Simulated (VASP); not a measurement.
Wanted: the native input for a VASP 6.6.1 run.

| Quantity | Value |
| --- | --- |
| Task | relaxation of cell and atoms |
| Functional | PBE |
| Potentials or basis | VASP PAW PBE potentials, release 64 (Al, O) |
| Cutoff | 600 eV |
| k mesh | 6 × 6 × 2 |
| Occupations | gaussian, width 0.2 eV |
| Spin | no spin polarisation |
| Dipole correction | no |
| Further INCAR settings | ALGO = Normal; EDIFF = 1e-06; IBRION = 2; EDIFFG = -0.08; NSW = 36; ISIF = 3 |

The structure of Al6O lies in POSCAR:

```
Al6O
1.0
    2.8600000000      0.0000000000      0.0000000000
   -1.4300000000      2.4768326500      0.0000000000
    0.0000000000      0.0000000000     13.8000000000
Al O
6 1
Direct
    0.6666666700      0.3333333300      0.4160000000
    0.3333333300      0.6666666700      0.5840000000
    0.6666666700      0.3333333300      0.9230000000
    0.3333333300      0.6666666700      0.0770000000
    0.0000000000      0.0000000000      0.2460000000
    0.0000000000      0.0000000000      0.7540000000
    0.0000000000      0.0000000000      0.0000000000
```

The input as run:

INCAR

```
PREC = Accurate
ENCUT = 600
EDIFF = 1E-6
ISMEAR = 0
SIGMA = 0.2
LREAL = F
LASPH = T
NELM = 80
ALGO = Normal
ISIF = 3
LWAVE = F
LCHARG = F
GGA = PE
IBRION = 2
NSW = 36
EDIFFG = -0.08
```

KPOINTS

```
Automatic mesh
0
Gamma
  6 6 2
```

Potentials or basis: VASP PAW PBE potentials, release 64 (Al, O).

Run with:

```console
$ cat potpaw_PBE.64/Al/POTCAR potpaw_PBE.64/O/POTCAR > POTCAR
$ mpirun -np 1 vasp_std > vasp.out
```

Results of the run:

The relaxed volume is 14.50 Å³/atom and the relaxed cell is a = 2.834 Å, b = 2.834 Å, c = 14.592 Å, α = 90.00°, β = 90.00°, γ = 120.00°. The space group after relaxing (to 0.1 Å) is P-3m1 (No. 164). The energy gained by relaxing is 294.9 meV/atom. The ionic steps are 12. The pressure after relaxing is 0.0 GPa. The largest force after relaxing is 0.023 eV/Å.

Caveat: the k points lie up to 0.43 Å⁻¹ apart in the final cell; the highest band isn't always empty, so the run may have too few bands.

Run time: 92 s on 1 thread of Intel(R) Xeon(R) 6975P-C (Granite Rapids) (shared host), peak memory 0.24 GiB.

A second look at the settings:

There is a warning in the output of the VASP run above:

```
Your highest band is occupied at some k-points! Unless you are
performing a calculation for an insulator or semiconductor, without
unoccupied bands, you have included TOO FEW BANDS!! Please increase
the parameter NBANDS in file INCAR to ensure that the highest band
is unoccupied at all k-points. It is always recommended to include
a few unoccupied bands to accelerate the convergence of
molecular-dynamics runs (even for insulators or semiconductors),
since the presence of unoccupied bands improves wavefunction
prediction and helps to suppress 'band-crossings'.
```

With 16 bands the highest one wasn't always empty. A run without an empty band can't tell whether further states should be occupied, and if they should, its results are off.

So the calculation was run again with this line in the INCAR, all else as before:

```
NBANDS = 23
```

The warning no longer appears.

|  | first run | second run |
| --- | --- | --- |
| relaxed volume per atom (Å³) | 14.50 | 14.50 |
| relaxed length of the first cell vector (Å) | 2.834 | 2.834 |
| relaxed length of the third cell vector (Å) | 14.592 | 14.588 |

Here the values hardly move, which could only be known by checking.

Both runs used VASP 6.6.1, the later one in a build with local bug fixes. The second took 209 s on one core of an Intel Xeon 6975P-C, on a shared host.
